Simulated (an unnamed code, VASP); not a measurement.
# HfO2: VASP beside the unnamed code, part 2 of 2

Aim: how closely do two programs agree when they are given the same cell, functional and k mesh? The cell is taken from a series of runs on this material, whose earlier steps may have relaxed, scaled, displaced or heated it; both programs get it as it stands. Other levels of theory on this material are compared in a session of their own.

VASP 6.6.1 and the unnamed code.

So far: The starting structure; VASP: zone-centre phonons, PBE.

## Step 3: unnamed code: zone-centre phonons, PBE

Level of this step: the unnamed code beside VASP: Kohn-Sham DFT, plane waves, PBE (unnamed code).

The unnamed code runs on its PAW soft_1 files.

The same cell, functional and mesh now go to the unnamed code, which takes its cutoff from its data sets.

Contents of input.yaml:

```yaml
crystal:
  lattice:
    - [3.1548117801, 0.0, 0.0]
    - [-1.57740589, 2.7321471457, 0.0]
    - [0.0, 0.0, 28.308]
  atoms:
    - { symbol: Hf, position: [0.0, 0.0, 0.3532570298] }
    - { symbol: O, position: [0.3333333333, 0.6666666667, 0.3891520554] }
    - { symbol: O, position: [0.6666666667, 0.3333333333, 0.3173620042] }
  periodic: [true, true, false]
kpoints:
  mp_grid: { grid: [9, 9, 1] }
hamiltonian:
  xc: pbe
  pseudopotentials: { kind: paw, paw: { folder: soft_1 } }
scf:
  occupations: { method: fixed }
output:
  eigenvalues: true
phonons:
  method: dfpt
```

Launch:

```console
> dft run input.yaml --threads 4 --pin off --max-ram 16384MiB --backend cpu --events-out ev --progress --plain --runs-dir out
```

Numbers of over 12 decimals in the logs are rounded to 6 here.

What it wrote:

```text
Warning: crystal.symmetry: narrowed to the stabiliser of the run's FFT grids — unitary ops 12 → 6. A phonons.method: dfpt run fills in the rows of the dynamical matrix that it does not solve by its symmetry operations, which is exact only for operations that map its FFT grids onto themselves: filled in by any other, the frequencies could depend on the order in which like atoms are typed, or, by more than the grids' own error, on where the crystal sits among the grids' points. Excluded: 6 operations. The run can therefore solve more perturbations, solve them on more k-points, or both, and cost more. [rest of the remark cut]
Engine: dft, aarch64-unknown-linux-gnu
Pseudopotentials: kind: paw
Pseudopotential: Hf, paw, valence charge 26, recommended cutoff 420 eV (normal), soft_1/Hf.paw
Pseudopotential: O, paw, valence charge 6, recommended cutoff 420 eV (normal), soft_1/O.paw
Functional definition: PBE
  parameter kappa = 0.804
  parameter beta = 0.066725
  exchange = pbe_x(kappa = kappa, mu = beta*pi^2/3)
  correlation = pbe_c(beta = beta)
Crystal: 3 atoms, lattice volume = 243.998 Å³
Basis set: ecut = 420 eV, 4727 PW (Γ), exchange–correlation on 48×48×384 points (8 copies of the dense FFT grid, shifted against one another)
Bands: 23, of which v1, the nominal top of the filled ones, is band 19 counted from 1 (18 counted from 0)
Symmetry: 12 space group operations
k-points: 25 of 81 (irreducible under 2 space group operations, time reversal used)
Non-local potential: Hf, projectors of the file, l = 0: 3, l = 1: 2, l = 2: 2, l = 3: 3
Non-local potential: O, projectors of the file, l = 0: 2, l = 1: 2, l = 2: 1
PAW form: soft (Blöchl's): semilocal exchange-correlation on the pseudo side does not see the compensation charge
PAW one-centre angular grid: Hf, 590 points (default); XC on 64 Gauss nodes
PAW one-centre angular grid: O, 110 points (default); XC on 64 Gauss nodes
Initial density: superposition of atomic densities (neutral atoms: chi_scale 0, normalization atom)
Initial wavefunctions: pseudopotential atomic-orbital guess
Functional: x = pbe(κ = 0.804, μ = 0.219515), c = pbe(β = 0.066725)
SCF iter   1: F=—  HF=-16865.545882 eV  |F-HF|=—  |Δ(HF+E_count)|=         —  Δρ=7.42e-2  dr2=1.40e1  ethr=3.10e-3  ⟨swp⟩=7.0  Hψ=3080  notcnv=0  defer=44
preconditioner: auto → Resta (q_TF=auto, 2.001 Å⁻¹)  ε∞=1.6  [insulator: Δε(μ)=7.365 eV  Ē_g=18.147 eV  n_scr=18 (ndim 8)  ℏωp=14.3 eV  f_vac=0.808  ε∞_Penn≈1.6  vacuum switching on, ρ_ref=2.4e-2 e/Å³]
SCF iter   2: F=—  HF=-16862.550850 eV  |F-HF|=—  |Δ(HF+E_count)|=    3.00e0  Δρ=4.69e-2  dr2=3.42e0  ethr=3.10e-3  ⟨swp⟩=5.0  Hψ=2016  notcnv=0  defer=47
SCF iter   3: F=—  HF=-16861.766969 eV  |F-HF|=—  |Δ(HF+E_count)|=   7.84e-1  Δρ=1.09e-2  dr2=2.19e-1  ethr=3.10e-3  ⟨swp⟩=3.4  Hψ=1428  notcnv=0  defer=47
SCF iter   4: F=—  HF=-16861.748014 eV  |F-HF|=—  |Δ(HF+E_count)|=   1.90e-2  Δρ=4.01e-3  dr2=2.93e-2  ethr=5.77e-4  ⟨swp⟩=4.1  Hψ=1760  notcnv=0  defer=50
SCF iter   5: F=—  HF=-16861.734883 eV  |F-HF|=—  |Δ(HF+E_count)|=   1.31e-2  Δρ=1.03e-3  dr2=2.67e-3  ethr=7.71e-5  ⟨swp⟩=3.1  Hψ=1344  notcnv=0  defer=50
SCF iter   6: F=—  HF=-16861.734179 eV  |F-HF|=—  |Δ(HF+E_count)|=   7.05e-4  Δρ=2.49e-4  dr2=1.03e-4  ethr=7.01e-6  ⟨swp⟩=3.6  Hψ=1339  notcnv=0  defer=49
SCF iter   7: F=—  HF=-16861.734234 eV  |F-HF|=—  |Δ(HF+E_count)|=   5.49e-5  Δρ=5.42e-5  dr2=3.65e-6  ethr=2.72e-7  ⟨swp⟩=3.2  Hψ=1351  notcnv=0  defer=49
SCF iter   8: F=—  HF=-16861.734238 eV  |F-HF|=—  |Δ(HF+E_count)|=   4.16e-6  Δρ=3.56e-5  dr2=3.21e-6  ethr=9.60e-9  ⟨swp⟩=3.9  Hψ=1533  notcnv=0  defer=49
SCF iter   9: F=—  HF=-16861.734237 eV  |F-HF|=—  |Δ(HF+E_count)|=   7.62e-7  Δρ=1.30e-5  dr2=4.26e-7  ethr=8.44e-9  ⟨swp⟩=2.2  Hψ=764  notcnv=0  defer=48
SCF iter  10: F=—  HF=-16861.734237 eV  |F-HF|=—  |Δ(HF+E_count)|=   9.06e-8  Δρ=1.88e-6  dr2=9.43e-9  ethr=1.12e-9  ⟨swp⟩=3.2  Hψ=1242  notcnv=0  defer=48
SCF iter  11: F=—  HF=-16861.734237 eV  |F-HF|=—  |Δ(HF+E_count)|=  1.42e-10  Δρ=7.19e-7  dr2=6.22e-10  ethr=2.48e-11  ⟨swp⟩=3.4  Hψ=1316  notcnv=0  defer=48
SCF iter  12: F=—  HF=-16861.734237 eV  |F-HF|=—  |Δ(HF+E_count)|=  8.37e-11  Δρ=1.79e-7  dr2=5.02e-11  ethr=1.00e-12  ⟨swp⟩=22.7  Hψ=6621  notcnv=0
SCF iter  13: F=-16861.734237 eV  HF=-16861.734237 eV  |F-HF|=1.02e-10  |Δ(HF+E_count)|=  3.27e-11  Δρ=6.96e-8  dr2=6.90e-12  ethr=1.00e-12  ⟨swp⟩=9.2  Hψ=3845  notcnv=0
SCF 1 converged in 13 iterations: F = -16861.734237 eV  dr2 = 6.90e-12
  greatest PAW one-centre occupation: 0.999 electrons in one spin orbital (limit 2), on the Hf atom at site 0 (counted from 0), in its partial waves of l = 0
DFPT response loops at Γ: preconditioner auto → none (the input reference at scf.mixing.eps_inf says where Resta's filter doesn't serve); β = 0.50; Broyden in place of MSR1
SCF converged after 13 iterations
Free energy (F): -16861.734237 eV
Harris-Foulkes:  -16861.734237 eV  (|F-HF|=1.02e-10)
Internal energy: -16861.734237 eV  (E = F + TS)
E sigma→0 (E₀):  -16861.734237 eV
Fermi energy:    -8.162631 eV
--- Per-component energies (eV) ---
  E_band       = -822.122788
  E_kinetic    = 744.639127
  E_local      = -101514.165189  (includes V_loc(G=0)·N_el)
  E_nonlocal   = 169.546630
  E_hartree    = 50184.443515
  E_xc         = -410.065580
  E_vxc        = -437.934378  (∫ρ·V_xc dr)
  E_paw        = -8026.836235  (= ΣΔE_a)
  E_vpaw       = -153.097532  (= ΣTr[D̂ρ^β])
  E_aug_tail   = 0.001487  (compensation charges beyond the density's cutoff)
  E_ewald      = 41990.702008
  E_smearing   = -0.000000  (= −TS)
  E_closure    = 0.000000  (closes the sum)
  Σ components = -16861.734237   (vs F -16861.734237, Δ=0.00e0)
--- Band table (eV; the first three rows and the last of 25) ---
  k-point 0: bands = [... 15 lower, -11.6112, -8.7460, -8.2857, -8.2857, -2.7701, -2.7701, -2.0751, -0.6815]
  k-point 1: bands = [... 15 lower, -11.4245, -8.8461, -8.5195, -8.4671, -2.8512, -2.4591, -1.7082, -0.5997]
  k-point 2: bands = [... 15 lower, -10.9971, -9.7676, -8.8081, -8.2238, -3.0402, -1.7370, -1.3169, -0.2015]
  k-point 24: bands = [... 15 lower, -10.5260, -9.6244, -9.4666, -8.3239, -2.3979, -2.2390, -0.8089, 1.4696]
--- Phonons (Γ-DFPT): 6 representative perturbations + reference, on 25 of 81 k-points (Σ response iterations 29) ---
  ASR residual: 1.286e-4 → 0.000e0 eV/Å²; symmetrization residual: 2.588e-6 eV/Å²
  The last average, over the group as it would stand without the narrowing to the FFT grids, took up to 8.569e-7 eV/Å² of the zone centre's force constants
  ASR residual per site (eV/Å²): 4.90e-5 1.29e-4 1.20e-4
  Γ frequencies (cm⁻¹): 0.00 0.00 0.00 300.11 300.11 522.37 522.37 555.90 565.13
  non-analytic LO–TO correction: not included (Born effective charges unavailable; polar crystals: no LO–TO splitting at Γ)
```

Run time: 34 s. Hardware: 4 threads of Arm Neoverse V1, shared host; peak memory 0.92 GiB.

## Step 4: Comparison

Known differences besides the potentials themselves: fixed occupations in the unnamed code, narrow Gaussian smearing in VASP; the unnamed code cuts the interaction across the vacuum, VASP repeats the sheet with a dipole correction (LDIPOL); the data sets hold 38 valence electrons in the unnamed code (on its PAW soft_1 files) and 22 in VASP; the cutoff is 420 eV in the unnamed code and 600 eV in VASP. Total energies have different zeros and are not compared.

Compared:

| quantity | unnamed code | VASP | difference |
| --- | --- | --- | --- |
| frequency 1 of the sorted lists (cm⁻¹) | 0.0 | -41.5 | +41.5 |

That frequency is where the two lists differ most. Here are all the zone-centre modes by rising frequency (cm⁻¹; imaginary ones negative). Three are rigid translations and should lie at zero:

| program | modes |
| --- | --- |
| unnamed code | 0.0, 0.0, 0.0, 300.1, 300.1, 522.4, 522.4, 555.9, 565.1 |
| VASP | -41.5, 0.0, 0.0, 300.3, 300.3, 515.1, 519.8, 519.8, 564.9 |

Not compared: the zone-centre modes one by one (VASP has an acoustic mode far from zero). Where the cell holds vacuum, a pressure given here is an average over it and none of the material.

## Step 5: What came out

```json
{"difference in frequency 1 of the sorted lists (zone-centre phonons, PBE)": "41 cm⁻¹"}
```

In words: The difference in frequency 1 of the sorted lists is 41 cm⁻¹ (zone-centre phonons, PBE). The data sets hold unlike numbers of valence electrons (38 in the unnamed code and 22 in VASP), so part of the differences may come from the potentials. What causes the difference of the zone-centre phonons, PBE pair stays open here. 6 further pairs of this series are not shown here. How closely two codes agree says nothing of how well the functional describes the real material.

## Going back: the dipole correction in a response run

The run discussed here is shown in an earlier part, not in this one.

The input of VASP's phonon run of HfO2 at PBE with 81.33 Å³ of cell an atom combines linear response (IBRION = 8) with the dipole correction (LDIPOL). VASP doesn't warn of that, but in this version the combination can spoil the modes that move atoms along the normal. The modes show it: a free slab can be moved in any direction at no cost, so three of them must be zero, yet only two lie within 10 cm⁻¹ of zero.

The rerun leaves the dipole correction out. Changes to INCAR:

```diff
-LDIPOL = .TRUE.
-IDIPOL = 3
-DIPOL = 0.5 0.5 0.353
-LVHAR = .TRUE.
-KPAR = 2
+KPAR = 4
```

KPAR shares the k points among the ranks. The runs of the test:

| run | LDIPOL |
| --- | --- |
| first run | on |
| rerun | off |
| finite displacements | on |

The modes in cm⁻¹, with imaginary ones negative and each column sorted, so that a row need not be the same vibration throughout:

| no. | first run | rerun | finite displacements | unnamed code, unchanged |
| --- | --- | --- | --- | --- |
| 1 | -41.5 | 0.0 | 0.0 | 0.0 |
| 2 | 0.0 | 0.0 | 0.0 | 0.0 |
| 3 | 0.0 | 0.0 | 0.0 | 0.0 |
| 4 | 300.3 | 300.3 | 300.5 | 300.1 |
| 5 | 300.3 | 300.3 | 300.5 | 300.1 |
| 6 | 515.1 | 519.8 | 519.5 | 522.4 |
| 7 | 519.8 | 519.8 | 519.5 | 522.4 |
| 8 | 519.8 | 551.2 | 557.1 | 555.9 |
| 9 | 564.9 | 563.4 | 563.3 | 565.1 |

Finite displacements (IBRION = 6) are an independent check, and do work with the dipole correction. Row by row, the rerun and that check differ by at most 6.0 cm⁻¹. Differences are taken before rounding. The first run was on 2 MPI ranks of Intel Xeon 6975P-C (Granite Rapids), shared host. The new runs used another build of VASP 6.6.1, on 4 MPI ranks of AMD EPYC (Zen 4) in a virtual machine, shared host.

Row by row, the first run and the rerun differ most at no. 1 (-41.5 against 0.0 cm⁻¹) and no. 8 (519.8 against 551.2 cm⁻¹). Row by row, the rerun and the unnamed code differ by at most 4.8 cm⁻¹. These values supersede the first ones. Other numbers and conclusions above still rest on the first settings, and may be off too.

[Lines on the potential files, build, host, timing and source positions are cut from VASP's logs without a mark.]

[Logs are printed without paths, hosts, clocks, repeated set-up lines and the standing remarks that a program may print on its own settings, such as how far it seeks lower states.]

[Hosts, paths, dates, database ids (printed as entryN), source tags and the programs' standing remarks are cut or masked in the printed files.]

[VASP runs that did not converge can be left out without a line of their own.]
